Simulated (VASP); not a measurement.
# C2N: relaxation of cell and atoms with PBE

C2N:

```xyz
6
Lattice="4.1072 0.0000 0.0000 -2.0536 3.5569 0.0000 0.0000 0.0000 5.0982" Properties=species:S:1:pos:R:3 pbc="T T T"
C     2.0536    1.1856    1.2746
C     0.0000    2.3713    3.8237
C     0.0000    0.0000    0.0000
C     0.0000    0.0000    2.5491
N     2.0536    1.1856    3.8237
N     0.0000    2.3713    1.2746
```

The cell was generated, and may not be a known phase.

```json
{
 "Program": "VASP 6.6.1",
 "Task": "relaxation of cell and atoms",
 "Functional": "PBE",
 "Potentials or basis": "VASP PAW PBE potentials, release 64 (C, N)",
 "Cutoff": "600 eV",
 "k mesh": "6 × 6 × 4",
 "Occupations": "gaussian, width 0.1 eV",
 "Spin": "no spin polarisation",
 "Dipole correction": "no",
 "Further INCAR settings": "ALGO = Normal; EDIFF = 1e-07; IBRION = 2; EDIFFG = -0.04; NSW = 90; ISIF = 3"
}
```

The relaxed volume is 10.21 Å³/atom, the relaxed cell is a = 5.329 Å, b = 5.329 Å, c = 2.491 Å, α = 90.00°, β = 90.00°, γ = 120.00° and the space group after relaxing (to 0.1 Å) is P6_3/mmc (No. 194). The pressure after relaxing is 0.4 GPa and the band gap on the k mesh is zero (bands 13 and 14 overlap by 5.89 eV).

Stress tensor (GPa, compression positive):
```
0.53 0.00 0.00
0.00 0.53 0.00
0.00 0.00 0.29
```

Final structure:
```xyz
6
Lattice="5.3290 0.0000 0.0000 -2.6645 4.6150 0.0000 0.0000 0.0000 2.4911" Properties=species:S:1:pos:R:3 pbc="T T T"
C     2.6645    1.5383    0.6228
C     0.0000    3.0767    1.8683
C     0.0000    0.0000    0.0000
C     0.0000    0.0000    1.2456
N     2.6645    1.5383    1.8683
N     0.0000    3.0767    0.6228
```

Levels at points of the mesh, in eV from the Fermi level:
| k point | band 9 | band 10 | band 11 | band 12 | band 13 | band 14 | band 15 | band 16 |
| --- | --- | --- | --- | --- | --- | --- | --- | --- |
| (0.00, 0.00, 0.00) | -8.35 | -8.35 | -5.63 | -5.63 | 2.99 | 4.01 | 6.66 | 7.57 |
| (0.50, 0.00, 0.00) | -8.34 | -7.80 | -5.94 | -5.65 | 3.83 | 3.91 | 7.03 | 7.31 |
| (0.00, 0.00, 0.50) | -4.36 | -4.36 | -2.04 | -2.04 | -2.04 | -2.04 | 0.07 | 0.07 |
| (0.50, 0.00, 0.50) | -4.25 | -4.25 | -1.91 | -1.91 | -1.81 | -1.81 | -0.28 | -0.28 |

Run time: 8.6 min on 1 thread of AMD EPYC 9R45 96-Core Processor (Zen 5) (shared host), peak memory 0.2 GiB.

Caveat: the volume moved by over 15 % at a fixed basis, so the end points are rough; the highest band isn't always empty, so the run may have too few bands.

Refining the calculation:

There is a warning in the output of the VASP run above:

```
Your highest band is occupied at some k-points! Unless you are
performing a calculation for an insulator or semiconductor, without
unoccupied bands, you have included TOO FEW BANDS!! Please increase
the parameter NBANDS in file INCAR to ensure that the highest band
is unoccupied at all k-points. It is always recommended to include
a few unoccupied bands to accelerate the convergence of
molecular-dynamics runs (even for insulators or semiconductors),
since the presence of unoccupied bands improves wavefunction
prediction and helps to suppress 'band-crossings'.
```

With 17 bands the highest one wasn't always empty. A run without an empty band can't tell whether further states should be occupied, and if they should, its results are off.

So the calculation was run again with this line in the INCAR, and nothing else changed:

```
NBANDS = 24
```

The warning no longer appears.

|  | first run | second run |
| --- | --- | --- |
| relaxed volume per atom (Å³) | 10.21 | 10.21 |
| relaxed length of the first cell vector (Å) | 5.329 | 5.329 |
| relaxed length of the third cell vector (Å) | 2.491 | 2.491 |

Here the values hardly move, which could only be known by checking.

Both runs used VASP 6.6.1, the later one in a build with local bug fixes. The second took 19 min on one core of an Intel Xeon Platinum 8375C, on a shared host.

The calculation was started with:

```sh
cat potpaw_PBE.64/C/POTCAR potpaw_PBE.64/N/POTCAR > POTCAR
mpirun -np 1 vasp_std > vasp.out
```
